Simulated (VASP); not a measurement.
# AgBr: G0W0 on PBE, by volume over the given one and cell

AgBr, Fm-3m (no. 225), 2 atoms in the cell. PBE, GW; PAW potentials Ag_GW, Br_GW (PBE set).

| Volume over the given one | Cell | Quasiparticle gap on the mesh (eV) | Gap of the starting point on the mesh (eV) | Quasiparticle gap at the zone centre (eV) | Starting gap at the zone centre (eV) | Correction of the gap between the band edges on the mesh (eV) | Time (s) |
|---|---|---|---|---|---|---|---|
| 0.94 | scale = 0.94 | 1.84 | 0.64 | 3.88 | 2.80 | 1.21 | 38 |
| 0.97 | scale = 0.97 | 1.89 | 0.64 | 3.78 | 2.68 | 1.25 | 36 |
| 1 | as given | ? | ? | ? | ? | ? | 38 |
| 1.03 | scale = 1.03 | 1.92 | 0.65 | 3.59 | 2.48 | 1.27 | 38 |

What would be expected in the open row?

Answer: Quasiparticle gap on the mesh (eV): 1.90, Gap of the starting point on the mesh (eV): 0.64, Quasiparticle gap at the zone centre (eV): 3.68, Starting gap at the zone centre (eV): 2.58, Correction of the gap between the band edges on the mesh (eV): 1.26.

Limits: band edges that lie off the 4 × 4 × 4 mesh are missed.

## Input of the first row

INCAR.step1:
```
SYSTEM = AgBr
PREC     = Accurate       ! precision mode
ENCUT    = 300            ! plane-wave cutoff, eV
ISMEAR   = 0              ! smearing method
SIGMA    = 0.05           ! smearing width, eV
LASPH    = .True.         ! aspherical terms in the spheres
LREAL    = .False.        ! projectors in reciprocal space
GGA      = PE             ! functional
ALGO     = Normal         ! electronic algorithm
EDIFF    = 1E-8           ! SCF threshold, eV
NELM     = 150            ! most SCF steps
LWAVE    = .True.         ! write WAVECAR
LCHARG   = .False.        ! write CHGCAR
KPAR     = 4             
```

INCAR.step2, as INCAR.step1 but for:
```
- ALGO = Normal
- NELM = 150
+ ALGO = Exact
+ NELM = 1
+ ISTART = 1
+ NBANDS = 212
+ LOPTICS = .True.
```

INCAR.step3, as INCAR.step2 but for:
```
- ALGO = Exact
- NELM = 1
- EDIFF = 1E-8
- LWAVE = .True.
- LOPTICS = .True.
+ ALGO = EVGW0
+ NBANDSGW = 13
+ ENCUTGW = 160
+ NOMEGA = 48
+ PRECFOCK = Fast
+ LWAVE = .False.
+ NELMGW = 1
```

KPOINTS:
```
k-points
0
Gamma
  4 4 4
```

POSCAR:
```
AgBr
1.0
    0.0000000000      2.8115590699      2.8115590699
    2.8115590699      0.0000000000      2.8115590699
    2.8115590699      2.8115590699      0.0000000000
Ag Br
1 1
Direct
    0.0000000000      0.0000000000      0.0000000000
    0.5000000000      0.5000000000      0.5000000000
```

Commands (each step's output is kept before the next begins):
```
cat potpaw_PBE.64/Ag_GW/POTCAR potpaw_PBE.64/Br_GW/POTCAR > POTCAR
cp INCAR.step1 INCAR
mpirun -np 4 vasp_std > vasp.out
cp INCAR.step2 INCAR
mpirun -np 4 vasp_std > vasp.out
cp INCAR.step3 INCAR
mpirun -np 4 vasp_std > vasp.out
```

VASP 6.6.1 took 38 s on 4 cores (AMD EPYC 9R45 (Zen 5)), a shared host.

A second look at the settings:

The output of the VASP runs behind these results holds a warning:

```
Automatic setting of frequency mesh for GW failed. Frequency mesh
properly not suitable for determining QP energies. Consider
increasing number of kpoints.
```

The frequency grid is too coarse. The warning speaks of k-points, but it appears when OMEGAMAX/NOMEGA is more than about half the Kohn–Sham gap, and a denser frequency grid ends it on the same k mesh.

Each run in the table below was done again with the change shown and all else as before, and then once more to test whether that is enough. The warning no longer appears.

| run | change | quantity | first run | second run | third run |
| --- | --- | --- | --- | --- | --- |
| AgBr, PBE, 4×4×4 mesh, input cell of 22.22 Å³ per atom | NOMEGA 48 → 112, OMEGAMAX default → 30, then NOMEGA 208 | quasiparticle gap (eV) | 1.84 | 1.87 | 1.85 |
| AgBr, PBE, 4×4×4 mesh, input cell of 24.35 Å³ per atom | NOMEGA 48 → 112, OMEGAMAX default → 30, then NOMEGA 208 | quasiparticle gap (eV) | 1.92 | 1.91 | 1.90 |
| AgBr, PBE, 4×4×4 mesh, input cell of 23.64 Å³ per atom | NOMEGA 48 → 112, OMEGAMAX default → 30, then NOMEGA 208 | quasiparticle gap (eV) | 1.90 | 1.90 | 1.88 |
| AgBr, PBE, 4×4×4 mesh, input cell of 22.93 Å³ per atom | NOMEGA 48 → 112, OMEGAMAX default → 30, then NOMEGA 208 | quasiparticle gap (eV) | 1.89 | 1.88 | 1.87 |

The first change moves the values by up to 0.03 eV, and the next by up to 0.02 eV, which is a guide to the uncertainty that this setting still leaves. The k mesh, the bands and the response cutoff are unchanged, so this says nothing about their convergence.

All runs used VASP 6.6.1, the later ones in a build with local bug fixes that don't change this comparison. The second runs took 125 s to 281 s each on one core of an Intel Xeon, on a shared host.
